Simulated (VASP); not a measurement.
# InP (F-43m) in VASP: dielectric tensor with r2SCAN

Aim: the dielectric tensor of InP with r2SCAN.

Program: VASP 6.6.1. These are calculated values, not measurements. Logs are shortened: lines on timing, memory, paths and dates and some standing lists are left out, and cuts for length are marked.

## 1. The cell of the first run

Symmetry: F-43m, No. 216, cubic system. Conventional cell: a = 5.908 Å, b = 5.908 Å, c = 5.908 Å, α = 90.00°, β = 90.00°, γ = 90.00°. Within 3.4 Å of In (site symmetry -43m) lie 4 P at 2.56 Å. P (site symmetry -43m) has 4 In at 2.56 Å within 3.4 Å.

## 2. Dielectric tensor, r2SCAN

The input, INCAR:

```
  ALGO = Normal
  EDIFF = 1E-8
  ENCUT = 520
  ISIF = 2
  ISMEAR = 0
  LASPH = T
  LCALCEPS = T
  LCHARG = F
  LMIXTAU = T
  LREAL = F
  LWAVE = F
  METAGGA = R2SCAN
  NELM = 80
  PREC = Accurate
  SIGMA = 0.01
```

The input, KPOINTS:

```
k-points
0
Gamma
  6 6 6
```

The input, POSCAR:

```
InP
1.0
    0.0000000000      2.9537876348      2.9537876348
    2.9537876348      0.0000000000      2.9537876348
    2.9537876348      2.9537876348      0.0000000000
In P
1 1
Direct
    0.0000000000      0.0000000000      0.0000000000
    0.2500000000      0.2500000000      0.2500000000
```

Potentials or basis: VASP PAW PBE potentials, release 64 (In_d, P).

Started as:

```sh
$ cat potpaw_PBE.64/In_d/POTCAR potpaw_PBE.64/P/POTCAR > POTCAR
$ mpirun -np 1 vasp_std > vasp.out
```

OUTCAR:

```text
EDIFF = 1E-8
   ENCUT = 520
   ISIF = 2
   ISMEAR = 0
   LASPH = T
   LREAL = F
   METAGGA = R2SCAN
   NELM = 80
   PREC = Accurate

 ion  position               nearest neighbor table
   1  0.000  0.000  0.000-   2 2.56   2 2.56   2 2.56   2 2.56
   2  0.250  0.250  0.250-   1 2.56   1 2.56   1 2.56   1 2.56

  LATTYP: Found a face centered cubic cell.
 ALAT       =     5.9075752696

  Lattice vectors:

 A1 = (   0.0000000000,   2.9537876348,   2.9537876348)
 A2 = (   2.9537876348,   0.0000000000,   2.9537876348)
 A3 = (   2.9537876348,   2.9537876348,   0.0000000000)

Analysis of symmetry for initial positions (statically):
=====================================================================
 Subroutine PRICEL returns:
 Original cell was already a primitive cell.

 Routine SETGRP: Setting up the symmetry group for a
 face centered cubic supercell.

 Subroutine GETGRP returns: Found 24 space group operations
 (whereof 24 operations were pure point group operations)
 out of a pool of 48 trial point group operations.

The static configuration has the point symmetry T_d .

Analysis of symmetry for dynamics (positions and initial velocities):
=====================================================================
 Subroutine PRICEL returns:
 Original cell was already a primitive cell.

 Routine SETGRP: Setting up the symmetry group for a
 face centered cubic supercell.

 Subroutine GETGRP returns: Found 24 space group operations
 (whereof 24 operations were pure point group operations)
 out of a pool of 48 trial point group operations.

The dynamic configuration has the point symmetry T_d .

 Subroutine INISYM returns: Found 24 space group operations
 (whereof 24 operations are pure point group operations),
 and found     1 'primitive' translations

----------------------------------------------------------------------------------------

                                     Primitive cell

  volume of cell :      51.5428

  direct lattice vectors                    reciprocal lattice vectors
     0.000000000  2.953787635  2.953787635    -0.169274187  0.169274187  0.169274187
     2.953787635  0.000000000  2.953787635     0.169274187 -0.169274187  0.169274187
     2.953787635  2.953787635  0.000000000     0.169274187  0.169274187 -0.169274187

  length of vectors
     4.177286534  4.177286534  4.177286534     0.293191492  0.293191492  0.293191492

  position of ions in fractional coordinates (direct lattice)
     0.000000000  0.000000000  0.000000000
     0.250000000  0.250000000  0.250000000

  ion indices of the primitive-cell ions
   primitive index   ion index
                 1           1
                 2           2

----------------------------------------------------------------------------------------

 KPOINTS: k-points

Automatic generation of k-mesh.
 Grid dimensions read from file:
 generate k-points for:    6    6    6

 Generating k-lattice:

  Cartesian coordinates                     Fractional coordinates (reciprocal lattice)
    -0.028212364  0.028212364  0.028212364     0.166666667  0.000000000  0.000000000
     0.028212364 -0.028212364  0.028212364     0.000000000  0.166666667  0.000000000
     0.028212364  0.028212364 -0.028212364     0.000000000  0.000000000  0.166666667

  Length of vectors
     0.048865249  0.048865249  0.048865249

  Shift w.r.t. Gamma in fractional coordinates (k-lattice)
     0.000000000  0.000000000  0.000000000

 Subroutine IBZKPT returns following result:
 ===========================================

 Found     16 irreducible k-points:

 Following reciprocal coordinates:
            Coordinates               Weight
  0.000000  0.000000  0.000000      1.000000
  0.166667  0.000000  0.000000      8.000000
  0.333333  0.000000  0.000000      8.000000
  0.500000  0.000000  0.000000      4.000000
  0.166667  0.166667  0.000000      6.000000
  0.333333  0.166667  0.000000     24.000000
[... 8 lines left out ...]
 -0.333333  0.333333  0.166667     24.000000
 -0.333333  0.500000  0.166667     12.000000
   k-points           NKPTS =     16   k-points in BZ     NKDIM =     16   number of bands    NBANDS=     13
   number of dos      NEDOS =    301   number of ions     NIONS =      2
   total plane-waves  NPLWV =  32768
   dimension x,y,z NGX =    32 NGY =   32 NGZ =   32
   dimension x,y,z NGXF=    64 NGYF=   64 NGZF=   64
   ions per type =               1   1
   NGX,Y,Z   is equivalent  to a cutoff of  12.74, 12.74, 12.74 a.u.
   NGXF,Y,Z  is equivalent  to a cutoff of  25.47, 25.47, 25.47 a.u.
 SYSTEM =  unknown system
   PREC   = accura    normal or accurate (medium, high low for compatibility)
   ISTART =      0    job   : 0-new  1-cont  2-samecut
   ICHARG =      2    charge: 1-file 2-atom 10-const
   ISPIN  =      1    spin polarized calculation?
   LNONCOLLINEAR =      F non collinear calculations
   LSORBIT =      F    spin-orbit coupling
   LASPH  =      T    aspherical Exc in radial PAW
   ENCUT  =  520.0 eV  38.22 Ry    6.18 a.u.   7.77  7.77  7.77*2*pi/ulx,y,z
   NELM   =     80;   NELMIN=  2; NELMDL= -5     # of ELM steps
   EDIFF  = 0.1E-07   stopping-criterion for ELM
   LREAL  =      F    real-space projection
   EDIFFG = 0.1E-06   stopping-criterion for IOM
   NSW    =      0    number of steps for IOM
   IBRION =     -1    ionic relax: 0-MD 1-quasi-New 2-CG
   NFREE  =      0    steps in history (QN), initial steepest desc. (CG)
   ISIF   =      2    stress and relaxation
   ISYM   =      2    0-nonsym 1-usesym 2-fastsym
   POTIM  = 0.5000    time-step for ionic-motion
   TEBEG  =    0.0;   TEEND  =   0.0 temperature during run
   PSTRESS=    0.0 pullay stress
   NELECT =      18.0000    total number of electrons
   NUPDOWN=      -1.0000    fix difference up-down
   EMIN   =  10.00;   EMAX   =-10.00  energy-range for DOS
   EFERMI =   0.00;   METHOD = LEGACY
   ISMEAR =     0;   SIGMA  =   0.01  broadening in eV -4-tet -1-fermi 0-gaus
   EFERMI_NEDOS =   21; number of points for ismear=-14 and -15
   IALGO  =     38    algorithm
   IMIX   =      4    mixing-type and parameters
     AMIX     =   0.40;   BMIX     =  1.00
     AMIX_MAG =   1.60;   BMIX_MAG =  1.00
  volume/ion in A,a.u.               =      25.77       173.91
  Fermi-wavevector in a.u.,A,eV,Ry     =   1.152860  2.178589 18.083301  1.329085
  Thomas-Fermi vector in A             =   2.289508
   LORBIT       =      0    0 simple, 1 ext, 2 COOP (PROOUT), +10 PAW based schemes
   METAGGA = R2SCAN    functional components
   LHFCALC =     F    Hartree Fock is set to
   AEXX    =    0.0000 exact exchange contribution
   IVDW    =     0    specifies the selected vdW correction
   LEPSILON=     F    determine dielectric tensor
   LRPA    =     F    only Hartree local field effects (RPA)
   LRPA       =     F
 non-spin polarized calculation
 Gauss-broadening in eV      SIGMA  =   0.01
  energy-cutoff  :      520.00
  volume of cell :       51.54
 maximum number of plane-waves:      1411
   NGX = 15   NGY = 15   NGZ = 15

 number of electron      18.0000009 magnetization

 Free energy of the ion-electron system (eV)
  ---------------------------------------------------
  ext. energy  EPLUGINS =         0.00000000
  ---------------------------------------------------
  free energy    TOTEN  =       -32.28863599 eV

  energy without entropy =      -32.28863599  energy(sigma->0) =      -32.28863599

 E-fermi :   4.8075     XC(G=0):  -9.7689

 val. band max:        4.7593750733   @ k =   0.0000   0.0000   0.0000
 cond. band min:   10000.0000000000   @ k =   0.0000   0.0000   0.0000
 fundamental gap:   9995.2406249267
 Fermi energy:         4.8075003842

 k-point     1 :       0.0000    0.0000    0.0000
  band No.  band energies     occupation
      1      -9.8595      2.00000
      2      -9.8587      2.00000
      3      -9.8579      2.00000
      4      -9.6923      2.00000
      5      -9.6923      2.00000
      6      -7.0764      2.00000
      7       4.7587      2.00000
      8       4.7590      2.00000
      9       4.7594      2.00000
     10   10000.0000      0.00000
     11   10000.0000      0.00000
     12   10000.0000      0.00000
     13   10000.0000      0.00000
[... 353 lines left out ...]
 k-point    24 :       0.0000    0.3333    0.1667
  band No.  band energies     occupation
      1      -9.9628      2.00000
      2      -9.8148      2.00000
      3      -9.8100      2.00000
      4      -9.7071      2.00000
      5      -9.6766      2.00000
      6      -5.9971      2.00000
      7       0.7985      2.00000
      8       3.2769      2.00000
      9       3.4502      2.00000
     10   10000.0000      0.00000
     11   10000.0000      0.00000
     12   10000.0000      0.00000
     13   10000.0000      0.00000

 [... further k-points ...]

------------------------ aborting loop because EDIFF is reached ----------------------------------------

            Ionic dipole moment: p[ion]=(     7.38447     7.38447     7.38447 ) |e| Angst

 Total electronic dipole moment: p[elc]=(     0.01146     0.01146     0.03495 ) |e| Angst

 MACROSCOPIC STATIC DIELECTRIC TENSOR (including local field effects)
 ------------------------------------------------------
           9.256710     0.000000     0.000000
           0.000000     9.256710    -0.000000
           0.000000     0.000000     9.256710
 ------------------------------------------------------

 PIEZOELECTRIC TENSOR (including local field effects) (e Angst)
          XX          YY          ZZ          XY          YZ          ZX
  --------------------------------------------------------------------------------
  x    -0.00000    -0.00000    -0.00000     0.00000    -2.57923    -0.00000
  y    -0.00000    -0.00000    -0.00000     0.00000     0.00000    -2.57923
  z    -0.00000    -0.00000    -0.00000    -2.57923     0.00000     0.00000

 PIEZOELECTRIC TENSOR (including local field effects) (C/m^2)
          XX          YY          ZZ          XY          YZ          ZX
  --------------------------------------------------------------------------------
  x    -0.00000    -0.00000    -0.00000     0.00000    -0.80174    -0.00000
  y    -0.00000    -0.00000    -0.00000     0.00000     0.00000    -0.80174
  z    -0.00000    -0.00000    -0.00000    -0.80174     0.00000     0.00000

 BORN EFFECTIVE CHARGES (including local field effects) (in |e|, cummulative output)
 ---------------------------------------------------------------------------------
 ion    1
    1     2.57342     0.00000     0.00000
    2    -0.00000     2.57342    -0.00000
    3     0.00000    -0.00000     2.57342
 ion    2
    1    -2.57342     0.00000    -0.00000
    2     0.00000    -2.57342     0.00000
    3    -0.00000     0.00000    -2.57342

  FORCE on cell =-STRESS in cart. coord.  units (eV):
  Direction    XX          YY          ZZ          XY          YZ          ZX
  --------------------------------------------------------------------------------------
  -------------------------------------------------------------------------------------
  Total       -0.0433334     -0.0433334     -0.0433334      0.0000000      0.0000000      0.0000000
  in kB       -1.3469922     -1.3469922     -1.3469922      0.0000000      0.0000000      0.0000000
  external PRESSURE =      -1.3469922 kB  Pullay stress =       0.0000000 kB

 VOLUME and BASIS-vectors are now :
 -----------------------------------------------------------------------------
  energy-cutoff  :      520.00
  volume of cell :       51.54
      direct lattice vectors                 reciprocal lattice vectors
     0.000000000  2.953787635  2.953787635    -0.169274187  0.169274187  0.169274187
     2.953787635  0.000000000  2.953787635     0.169274187 -0.169274187  0.169274187
     2.953787635  2.953787635  0.000000000     0.169274187  0.169274187 -0.169274187

 POSITION                                       TOTAL-FORCE (eV/Angst)
 -----------------------------------------------------------------------------------
      0.00000      0.00000      0.00000        -0.000000      0.000000      0.000000
      1.47689      1.47689      1.47689         0.000000     -0.000000     -0.000000
 -----------------------------------------------------------------------------------
    total drift:                               -0.000002     -0.000002     -0.000002

  FREE ENERGIE OF THE ION-ELECTRON SYSTEM (eV)
  ---------------------------------------------------
  free  energy   TOTEN  =       -32.2886359875 eV

  energy  without entropy=      -32.2886359875  energy(sigma->0) =      -32.28863599
```

It took 64 min on 1 thread of Intel Xeon 8259CL, shared host; peak memory 0.36 GiB.

Results:

```
Band gap on the k mesh                  : 1.03 eV
Electronic dielectric tensor (diagonal) : 9.26
Born charges (mean of the diagonal)     : In +2.57; P -2.57 e
```

Levels at points of the mesh, in eV from the valence-band top:
```csv
k point,band 7,band 8,band 9,band 10,band 11,band 12
"(0.00, 0.00, 0.00)",0.00,0.00,0.00,1.03,4.44,4.44
"(0.50, 0.00, 0.00)",-5.75,-0.97,-0.97,1.80,5.15,5.15
"(0.50, 0.50, 0.00)",-5.77,-2.33,-2.33,2.04,2.54,9.72
```

Electronic dielectric tensor:
```
9.26 0.00 0.00
0.00 9.26 0.00
0.00 0.00 9.26
```

Born effective charge tensors (e):
atom 1, In
```
2.57 0.00 0.00
0.00 2.57 0.00
0.00 0.00 2.57
```
atom 2, P
```
-2.57  0.00  0.00
 0.00 -2.57  0.00
 0.00  0.00 -2.57
```

Dipole moments of the cell (e·Å, modulo the quantum; the electronic one includes what the last applied field induces): ionic 7.384, 7.384, 7.384; electronic 0.011, 0.011, 0.035

Caveat: the PAW data sets were made with another functional, which shifts forces and pressure a little; spin-orbit coupling is left out, which moves the levels of the heavy elements.

Where the log of VASP gives a gap of about 10000 eV, its empty bands hold a placeholder energy. The results here don't use that gap.

A field or a displacement lowers the symmetry, so a later listing in VASP's log can have more k points than the NKPTS at its start.

A second look at the settings:

There is a warning in the output of the VASP run above:

```
One or more components of EFIELD_PEAD are too large for comfort. In
all probability, you are too near to the onset of Zener tunneling.
Possible SOLUTIONS:
) Choose a smaller electric field.
) Use a less dense grid of k-points.
```

The finite field is too strong for this gap and k mesh. Near the onset of Zener tunnelling the polarised state is no longer stable, and the response needn't be linear. A weaker field also needs a tight EDIFF, as the signal shrinks with it.

So the calculation was run again with this line in the INCAR, all else as before:

```
EFIELD_PEAD = 0.002 0.002 0.002
```

The warning no longer appears.

|  | first run | second run |
| --- | --- | --- |
| electronic dielectric constant, mean of the diagonal | 9.26 | 9.12 |
| largest Born charge in size, mean of the diagonal (e) | 2.57 | 2.56 |

With the change the dielectric constant falls by 0.14 (1.5 %). The weaker field's signal is nearer the noise of the electronic convergence, so the difference is a guide to the uncertainty rather than a correction.

Both runs used VASP 6.6.1, the later one in a build with local bug fixes that don't change this comparison. The second took 27 min on one core of an Intel Xeon Platinum 8259CL, on a shared host.
